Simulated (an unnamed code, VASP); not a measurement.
# TiSeS: VASP beside the unnamed code, part 2 of 2

One calculation is typed for both programs; each brings its own data sets. How far apart do they land? The cell is taken from a series of runs on this material, whose earlier steps may have relaxed, scaled, displaced or heated it; both programs get it as it stands.

VASP 6.6.1 and the unnamed code.

So far: The structure; VASP: zone-centre phonons, PBEsol.

**3. The unnamed code: zone-centre phonons, PBEsol**

Level of this step: the unnamed code beside VASP: Kohn-Sham DFT, plane waves, PBEsol (unnamed code).

The unnamed code runs on its PAW soft_1 files.

The same cell, functional, mesh and smearing now go to the unnamed code, which takes its cutoff from its data sets.

File input.yaml:

```yaml
crystal:
  lattice:
    - [3.4781442889, 0.0, 0.0]
    - [-1.7390721445, 3.0121613122, 0.0]
    - [0.0, 0.0, 30.0]
  atoms:
    - { symbol: Ti, position: [0.0, 0.0, 0.3354017732] }
    - { symbol: S, position: [0.3333333333, 0.6666666667, 0.379055814] }
    - { symbol: Se, position: [0.6666666667, 0.3333333333, 0.2822090794] }
  periodic: [true, true, false]
kpoints:
  mp_grid: { grid: [15, 15, 1] }
hamiltonian:
  xc: pbesol
  pseudopotentials: { kind: paw, paw: { folder: soft_1 }, xc_functional: pbe }
scf:
  occupations: { method: methfessel_paxton, width: 0.2 }
output:
  eigenvalues: true
phonons:
  method: dfpt
```

Started as:

```console
> dft run input.yaml --threads 8 --pin off --max-ram 16384MiB --backend cpu --events-out ev --progress --plain --runs-dir out
```

Numbers of over 12 decimals in the logs are rounded to 6 here.

Output:

```text
Engine: dft, x86_64-unknown-linux-gnu
Pseudopotentials: kind: paw
Pseudopotential: Ti, paw, valence charge 12, recommended cutoff 420 eV (normal), soft_1/Ti.paw
Pseudopotential: S, paw, valence charge 6, recommended cutoff 420 eV (normal), soft_1/S.paw
Pseudopotential: Se, paw, valence charge 16, recommended cutoff 420 eV (normal), soft_1/Se.paw
Functional definition: PBEsol
  exchange = pbesol_x
  correlation = pbesol_c
Crystal: 3 atoms, lattice volume = 314.302 Å³
Basis set: ecut = 420 eV, 6131 PW (Γ), exchange–correlation on 48×48×432 points (8 copies of the dense FFT grid, shifted against one another)
Bands: 21, of which v1, the nominal top of the filled ones, is band 17 counted from 1 (16 counted from 0)
Symmetry: 6 space group operations
k-points: 64 of 225 (irreducible under 2 space group operations, time reversal used)
Non-local potential: Ti, projectors of the file, l = 0: 3, l = 1: 2, l = 2: 3, l = 3: 1
Non-local potential: S, projectors of the file, l = 0: 2, l = 1: 2, l = 2: 1
Non-local potential: Se, projectors of the file, l = 0: 2, l = 1: 2, l = 2: 3, l = 3: 1
PAW form: soft (Blöchl's): semilocal exchange-correlation on the pseudo side does not see the compensation charge
PAW frozen core: Ti, regenerated for the run's functional, and the local potential with it (the file was generated under x = pbe(κ = 0.804, μ = 0.219515), c = pbe(β = 0.066725))
PAW frozen core: S, regenerated for the run's functional, and the local potential with it (the file was generated under x = pbe(κ = 0.804, μ = 0.219515), c = pbe(β = 0.066725))
PAW frozen core: Se, regenerated for the run's functional, and the local potential with it (the file was generated under x = pbe(κ = 0.804, μ = 0.219515), c = pbe(β = 0.066725))
PAW one-centre angular grid: Ti, 590 points (default); XC on 64 Gauss nodes
PAW one-centre angular grid: S, 110 points (default); XC on 64 Gauss nodes
PAW one-centre angular grid: Se, 590 points (default); XC on 64 Gauss nodes
Initial density: superposition of atomic densities (neutral atoms: chi_scale 0, normalization atom)
Initial wavefunctions: pseudopotential atomic-orbital guess
Functional: x = pbesol(κ = 0.804, μ = 0.123457), c = pbesol(β = 0.046)
SCF iter   1: F=—  HF=-8787.430940 eV  |F-HF|=—  |Δ(HF+E_count)|=         —  Δρ=2.71e-2  dr2=2.89e0  ethr=3.10e-3  ⟨swp⟩=14.5  Hψ=10809  notcnv=0
preconditioner: auto → LDOS  [insulator: Δε(μ)=0.350 eV  Ē_g=7.571 eV  σ=0.200 eV  W_gap=0.89  n_scr=16 (ndim 8)  ℏωp=8.4 eV  f_vac=0.768  D(μ)=0.20/eV (n_scr^D=2)  ε∞_Penn≈2.2  β→1.0]
SCF iter   2: F=—  HF=-8790.792859 eV  |F-HF|=—  |Δ(HF+E_count)|=    3.36e0  S|Δr|=    0.00e0  Δρ=1.03e-1  dr2=5.17e1  ethr=3.10e-3  ⟨swp⟩=5.0  Hψ=4265  notcnv=0  defer=1  recentre
SCF iter   3: F=—  HF=-8786.882507 eV  |F-HF|=—  |Δ(HF+E_count)|=    3.91e0  S|Δr|=    0.00e0  Δρ=1.59e-2  dr2=1.02e0  ethr=3.10e-3  ⟨swp⟩=4.4  Hψ=4301  notcnv=0
SCF iter   4: F=—  HF=-8786.709167 eV  |F-HF|=—  |Δ(HF+E_count)|=   1.73e-1  S|Δr|=    0.00e0  Δρ=4.75e-3  dr2=1.83e-1  ethr=2.99e-3  ⟨swp⟩=2.9  Hψ=2407  notcnv=0
SCF iter   5: F=—  HF=-8786.691411 eV  |F-HF|=—  |Δ(HF+E_count)|=   1.78e-2  S|Δr|=    0.00e0  Δρ=2.37e-3  dr2=5.81e-2  ethr=5.38e-4  ⟨swp⟩=2.9  Hψ=2214  notcnv=0
SCF iter   6: F=—  HF=-8786.684650 eV  |F-HF|=—  |Δ(HF+E_count)|=   6.76e-3  S|Δr|=    0.00e0  Δρ=6.25e-4  dr2=2.08e-3  ethr=1.71e-4  ⟨swp⟩=2.6  Hψ=1971  notcnv=0
SCF iter   7: F=—  HF=-8786.684113 eV  |F-HF|=—  |Δ(HF+E_count)|=   5.37e-4  S|Δr|=    0.00e0  Δρ=1.21e-4  dr2=2.35e-4  ethr=6.12e-6  ⟨swp⟩=3.3  Hψ=2693  notcnv=0
SCF iter   8: F=—  HF=-8786.684100 eV  |F-HF|=—  |Δ(HF+E_count)|=   1.34e-5  S|Δr|=    0.00e0  Δρ=3.24e-5  dr2=9.75e-6  ethr=6.91e-7  ⟨swp⟩=2.4  Hψ=2016  notcnv=0
SCF iter   9: F=—  HF=-8786.684107 eV  |F-HF|=—  |Δ(HF+E_count)|=   6.53e-6  S|Δr|=    0.00e0  Δρ=9.41e-6  dr2=1.10e-6  ethr=2.87e-8  ⟨swp⟩=3.3  Hψ=2764  notcnv=0
SCF iter  10: F=—  HF=-8786.684160 eV  |F-HF|=—  |Δ(HF+E_count)|=   5.39e-5  S|Δr|=    0.00e0  Δρ=4.09e-6  dr2=1.70e-7  ethr=3.22e-9  ⟨swp⟩=3.1  Hψ=2713  notcnv=0
SCF iter  11: F=—  HF=-8786.684160 eV  |F-HF|=—  |Δ(HF+E_count)|=   3.86e-8  S|Δr|=    0.00e0  Δρ=1.24e-6  dr2=1.98e-8  ethr=5.00e-10  ⟨swp⟩=2.3  Hψ=1856  notcnv=0
SCF iter  12: F=—  HF=-8786.684160 eV  |F-HF|=—  |Δ(HF+E_count)|=   2.79e-9  S|Δr|=    0.00e0  Δρ=2.40e-7  dr2=4.04e-10  ethr=5.84e-11  ⟨swp⟩=2.9  Hψ=2065  notcnv=0
SCF iter  13: F=—  HF=-8786.684160 eV  |F-HF|=—  |Δ(HF+E_count)|=   1.50e-9  S|Δr|=    0.00e0  Δρ=6.75e-8  dr2=1.90e-11  ethr=1.19e-12  ⟨swp⟩=3.6  Hψ=2934  notcnv=0
SCF iter  14: F=-8786.684160 eV  HF=-8786.684160 eV  |F-HF|=1.46e-11  |Δ(HF+E_count)|=  4.40e-10  S|Δr|=    0.00e0  Δρ=1.51e-8  dr2=4.43e-13  ethr=1.00e-12  ⟨swp⟩=13.0  Hψ=9571  notcnv=0
SCF 1 converged in 14 iterations: F = -8786.684160 eV  dr2 = 4.43e-13
  greatest PAW one-centre occupation: 1.000 electrons in one spin orbital (limit 2), on the Se atom at site 2 (counted from 0), in its partial waves of l = 2
DFPT response loops at Γ: preconditioner auto → none (partly filled bands, converged f_vac=0.777); β = 0.50; Broyden in place of MSR1
SCF converged after 14 iterations
Stability not checked: this state was not tested for a lower state beside it, because cold or Methfessel-Paxton smearing, or corrected tetrahedra, fill the levels in a way that the test cannot read (fill_not_monotonic; see scf.lower_state_search)
Free energy (F): -8786.684160 eV
Harris-Foulkes:  -8786.684160 eV  (|F-HF|=1.46e-11)
Internal energy: -8786.687139 eV  (E = F + TS)
E sigma→0 (E₀):  -8786.684905 eV
Entropy (-TS):   0.002979 eV (0.993 meV/atom)
Fermi energy:    -5.472453 eV
Step filling:    the computed levels leave a gap of 0.0000 eV = 0.0 smearing widths at the electron count; against every level under it full and every level over it empty, smearing changes F+E_penalty+E_count by +0.475 meV and its σ→0 estimate by -0.269 meV
--- Per-component energies (eV) ---
  E_band       = -1060.295615
  E_kinetic    = 495.083844
  E_local      = -64740.770909  (includes V_loc(G=0)·N_el)
  E_nonlocal   = -257.475705
  E_hartree    = 32065.562720
  E_xc         = -287.810611
  E_vxc        = -317.798488  (∫ρ·V_xc dr)
  E_paw        = -3694.647063  (= ΣΔE_a)
  E_vpaw       = -370.459371  (= ΣTr[D̂ρ^β])
  E_aug_tail   = -0.000439  (compensation charges beyond the density's cutoff)
  E_ewald      = 27632.161237
  E_core_change = 1.209786  (= ΣΔE_core)
  E_smearing   = 0.002979  (= −TS)
  E_closure    = 0.000000  (closes the sum)
  Σ components = -8786.684160   (vs F -8786.684160, Δ=0.00e0)
--- Band table (eV; the first three rows and the last of 64) ---
  k-point 0: bands = [... 13 lower, -8.3247, -6.9738, -5.1804, -5.1804, -5.1164, -5.1164, -4.4506, -1.8557]
  k-point 1: bands = [... 13 lower, -8.3096, -6.8402, -5.7895, -5.5844, -4.9278, -4.7271, -4.2981, -2.1108]
  k-point 2: bands = [... 13 lower, -8.2713, -6.7737, -6.5123, -5.9852, -4.9553, -4.3784, -4.0885, -2.5477]
  k-point 63: bands = [... 13 lower, -8.6152, -8.4328, -7.8314, -7.1832, -4.7128, -4.1284, -3.9447, -2.7994]
--- Phonons (Γ-DFPT): 6 representative perturbations + reference, on 64 of 225 k-points (Σ response iterations 26) ---
  k mesh reduced under 2 symmetry operations, with k and −k counted as one. Each operation leaves every solved perturbation unchanged. A smaller set is not used because it would not reduce the number of displacements times k-points to solve
  ASR residual: 4.311e-5 → 0.000e0 eV/Å²; symmetrization residual: 3.016e-5 eV/Å²
  ASR residual per site (eV/Å²): 4.31e-5 3.70e-5 1.38e-5
  Γ frequencies (cm⁻¹): 0.00 0.00 0.00 132.05 132.05 231.96 231.96 241.81 353.03
  non-analytic LO–TO correction: not included (Born effective charges unavailable; polar crystals: no LO–TO splitting at Γ)
```

It took 36 s on 8 threads of Intel Xeon Platinum 8581C at 2.10GHz (Emerald Rapids), shared host; peak memory 2 GiB.

**4. Comparison**

Known differences besides the potentials themselves: the unnamed code cuts the interaction across the vacuum, VASP repeats the sheet with a dipole correction (LDIPOL); the data sets hold 34 valence electrons in the unnamed code (on its PAW soft_1 files) and 24 in VASP; the cutoff is 420 eV in the unnamed code and 500 eV in VASP; the unnamed code makes its cores anew for this functional, VASP keeps those of its PBE data sets. Total energies have different zeros and are not compared.

The two programs side by side:

```
                              quantity  unnamed   VASP  difference
frequency 1 of the sorted lists (cm⁻¹)     0.0  -170.4      +170.4
```

That frequency is where the two lists differ most. Here are all the zone-centre modes by rising frequency (cm⁻¹; imaginary ones negative). Three are rigid translations and should lie at zero:

| program | modes |
| --- | --- |
| unnamed code | 0.0, 0.0, 0.0, 132.1, 132.1, 232.0, 232.0, 241.8, 353.0 |
| VASP | -170.4, -0.5, -0.5, 133.4, 133.4, 232.4, 232.4, 247.3, 453.6 |

Not compared: the zone-centre modes one by one (VASP has an acoustic mode far from zero). Where the cell holds vacuum, a pressure given here is an average over it and none of the material.

**5. Outcome**

```
difference in frequency 1 of the sorted lists (zone-centre phonons, PBEsol) : 170 cm⁻¹
```

What this shows: The difference in frequency 1 of the sorted lists is 170 cm⁻¹ (zone-centre phonons, PBEsol). The data sets hold unlike numbers of valence electrons (34 in the unnamed code and 24 in VASP), so part of the differences may come from the potentials. What causes the difference of the zone-centre phonons, PBEsol pair stays open here. VASP runs on this material, other cells and data sets included, that failed, so that no pair exists: zone-centre phonons, PBEsol (timeout). How closely two codes agree says nothing of how well the functional describes the real material.

**Correction: the dipole correction in a response run**

The run discussed here is from an earlier part, so its input isn't shown above.

The input of VASP's phonon run of TiSeS at PBEsol with 104.77 Å³ of cell an atom combines linear response (IBRION = 8) with the dipole correction (LDIPOL). VASP doesn't warn of that, but in this version the combination can spoil the modes that move atoms along the normal. The modes show it: a free slab can be moved in any direction at no cost, so three of them must be zero, yet only two lie within 10 cm⁻¹ of zero.

The rerun leaves the dipole correction out. Changes to INCAR:

```diff
-LDIPOL = .TRUE.
-IDIPOL = 3
-DIPOL = 0.5 0.5 0.332
-LVHAR = .TRUE.
```

VASP rounds the bands to 24 for these ranks. The runs side by side:

| run | LDIPOL |
| --- | --- |
| first run | on |
| rerun | off |
| finite displacements | on |

The modes in cm⁻¹, with imaginary ones negative and each column sorted, so that a row need not be the same vibration throughout:

| no. | first run | rerun | finite displacements | unnamed code, unchanged |
| --- | --- | --- | --- | --- |
| 1 | -170.4 | -0.5 | -0.1 | 0.0 |
| 2 | -0.5 | -0.5 | -0.1 | 0.0 |
| 3 | -0.5 | -0.1 | -0.1 | 0.0 |
| 4 | 133.4 | 133.3 | 132.8 | 132.1 |
| 5 | 133.4 | 133.3 | 132.8 | 132.1 |
| 6 | 232.4 | 232.4 | 232.3 | 232.0 |
| 7 | 232.4 | 232.4 | 232.3 | 232.0 |
| 8 | 247.3 | 242.1 | 242.0 | 241.8 |
| 9 | 453.6 | 353.4 | 353.5 | 353.0 |

Finite displacements (IBRION = 6) are an independent check, and do work with the dipole correction. Row by row, the rerun and that check differ by at most 0.5 cm⁻¹. The first run was on 2 MPI ranks of AMD EPYC 7R43 (Zen 3), shared host. The new runs used another build of VASP 6.6.1, on 16 MPI ranks of AMD EPYC (Zen 4) in a virtual machine, shared host.

Row by row, the first run and the rerun differ most at no. 1 (-170.4 against -0.5 cm⁻¹), no. 8 (247.3 against 242.1 cm⁻¹) and no. 9 (453.6 against 353.4 cm⁻¹). Row by row, the rerun and the unnamed code differ by at most 1.3 cm⁻¹. The new values replace the first ones. The other numbers above are still those of the first settings.

[Lines on the potential files, build, host, timing and source positions are cut from VASP's logs without a mark.]

[Logs are printed without paths, hosts, clocks, repeated set-up lines and the standing remarks that a program may print on its own settings, such as how far it seeks lower states.]

[Hosts, paths, dates, database ids (printed as entryN), source tags and the programs' standing remarks are cut or masked in the printed files.]

[VASP runs that did not converge can be left out without a line of their own.]
